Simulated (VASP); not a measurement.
GeB4P:

```
CELL_PARAMETERS angstrom
2.94896 0.00000 0.00000
0.00000 2.94896 0.00000
0.00000 0.00000 6.54932
ATOMIC_POSITIONS crystal
Ge 0.00000 0.00000 0.00000
B 0.50000 0.00000 0.72533
B 0.00000 0.50000 0.27467
B 0.50000 0.00000 0.27467
B 0.00000 0.50000 0.72533
P 0.50000 0.50000 0.50000
```

The cell was generated, and may not be a known phase.

* Program: VASP 6.6.1
* Task: relaxation of cell and atoms
* Functional: PBE
* Potentials or basis: VASP PAW PBE potentials, release 64 (Ge_d, B, P)
* Cutoff: 600 eV
* k mesh: 6 × 6 × 4
* Occupations: gaussian, width 0.1 eV
* Spin: no spin polarisation

At the start: pressure 1.7 GPa; volume 9.49 Å³/atom.

**Question.** Where does the relaxation end?

**Answer.** Over 12 steps the energy falls by 6.3 meV/atom and the volume is 9.61 Å³/atom (+1.2 %); space group P4/mmm (No. 123, to 0.1 Å) before and after.

The path:
```tsv
step	energy change (eV)	largest force (eV/Å)	pressure (GPa)	volume (Å³)
1	0.0000	0.0383	1.66	56.96
2	-0.0113	0.0890	-0.60	57.77
3	-0.0131	0.1182	-1.51	58.14
4	-0.0245	0.1210	-1.41	58.10
5	-0.0263	0.1247	-1.03	57.95
6	-0.0319	0.1040	-1.30	58.01
7	-0.0323	0.1045	-1.39	58.04
8	-0.0358	0.0686	0.07	57.52
9	-0.0359	0.0624	0.38	57.43
10	-0.0359	0.0638	0.33	57.45
11	-0.0366	0.0520	0.27	57.50
12	-0.0380	0.0181	0.10	57.63
```

Final structure:
```
CELL_PARAMETERS angstrom
2.92137 0.00000 0.00000
0.00000 2.92137 0.00000
0.00000 0.00000 6.75272
ATOMIC_POSITIONS crystal
Ge 0.00000 0.00000 0.00000
B 0.50000 0.00000 0.72106
B 0.00000 0.50000 0.27894
B 0.50000 0.00000 0.27894
B 0.00000 0.50000 0.72106
P 0.50000 0.50000 0.50000
```

Caveat: the highest band isn't always empty, so the run may have too few bands.

The PBE cell relaxation behind this (6 atoms in its input) took 2.3 min of wall time on one MPI rank of Intel Xeon Platinum 8559C (Emerald Rapids). The command was `mpirun -np 1 vasp_std > vasp.out`. The host was shared, so the time is rough.

Follow-up:

There is a warning in the output of the VASP run above:

```
Your highest band is occupied at some k-points! Unless you are
performing a calculation for an insulator or semiconductor, without
unoccupied bands, you have included TOO FEW BANDS!! Please increase
the parameter NBANDS in file INCAR to ensure that the highest band
is unoccupied at all k-points. It is always recommended to include
a few unoccupied bands to accelerate the convergence of
molecular-dynamics runs (even for insulators or semiconductors),
since the presence of unoccupied bands improves wavefunction
prediction and helps to suppress 'band-crossings'.
```

With 19 bands the highest one wasn't always empty. A run without an empty band can't tell whether further states should be occupied, and if they should, its results are off.

So the calculation was run again with this line in the INCAR, and nothing else changed:

```
NBANDS = 27
```

The warning no longer appears.

|  | first run | second run |
| --- | --- | --- |
| relaxed volume per atom (Å³) | 9.61 | 9.61 |
| relaxed length of the first cell vector (Å) | 2.921 | 2.921 |
| relaxed length of the third cell vector (Å) | 6.753 | 6.753 |

Here the values hardly move, which could only be known by checking.

Both runs used VASP 6.6.1, the later one in a build with local bug fixes. The second took 167 s on one core of an Intel Xeon 6975P-C, on a shared host.
